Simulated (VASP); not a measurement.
The system is MgO.

```
CELL_PARAMETERS angstrom
0.00000 2.13515 2.13515
2.13515 0.00000 2.13515
2.13515 2.13515 0.00000
ATOMIC_POSITIONS crystal
Mg 0.00000 0.00000 0.00000
O 0.50000 0.50000 0.50000
```

| Quantity | Value |
| --- | --- |
| Program | VASP 6.6.1 |
| Task | relaxation of cell and atoms |
| Functional | LDA |
| Potentials or basis | VASP PAW LDA potentials, release 64 (Mg_sv, O) |
| Cutoff | 600 eV |
| k mesh | 8 × 8 × 8 |
| Occupations | gaussian, width 0.1 eV |
| Spin | no spin polarisation |

At the start: pressure -11.4 GPa; volume 9.73 Å³/atom.

Where does the relaxation end?

Over 3 steps the energy falls by 27.7 meV/atom and the volume is 9.00 Å³/atom (-7.5 %); space group Fm-3m (No. 225, to 0.05 Å).

Step by step:
| step | energy change (eV) | largest force (eV/Å) | pressure (GPa) | volume (Å³) |
| --- | --- | --- | --- | --- |
| 1 | 0.0000 | 0.0000 | -11.40 | 19.47 |
| 2 | -0.0499 | 0.0000 | 4.29 | 17.58 |
| 3 | -0.0555 | 0.0000 | 0.04 | 18.00 |

Final structure:
```
Mg O
1.0
     0.00000    2.08025    2.08025
     2.08025    0.00000    2.08025
     2.08025    2.08025    0.00000
Mg O
1 1
Direct
  0.00000 0.00000 0.00000
  0.50000 0.50000 0.50000
```

Caveat: the cutoff is under 1.25 times the usual one of these potentials, so pressure, stress and relaxed cells hold a basis-set (Pulay) error.

A closer look at the VASP input:

There is a fault in the input of the VASP run above. ENCUT = 600 eV leaves little margin over the default cutoff (ENMAX) of the Mg_sv potential. An incomplete basis shows most in the stress, where it acts as a false pressure (Pulay stress), and so also in a relaxed cell. The usual choice for stresses is about 1.3 times the largest ENMAX.

So the calculation was run again with this line in the INCAR, and nothing else changed:

```
ENCUT = 650
```

|  | first run | second run |
| --- | --- | --- |
| relaxed volume per atom (Å³) | 9.00 | 8.99 |

Here the values hardly move, which could only be known by checking.

Both runs used VASP 6.6.1, the later one in a build with local bug fixes that don't change this comparison. The second took 9.1 s on one core of an Intel Xeon 6975P-C, on a shared host.

The calculation was started with:

```sh
cat potpaw_LDA.64/Mg_sv/POTCAR potpaw_LDA.64/O/POTCAR > POTCAR
mpirun -np 1 vasp_std > vasp.out
```
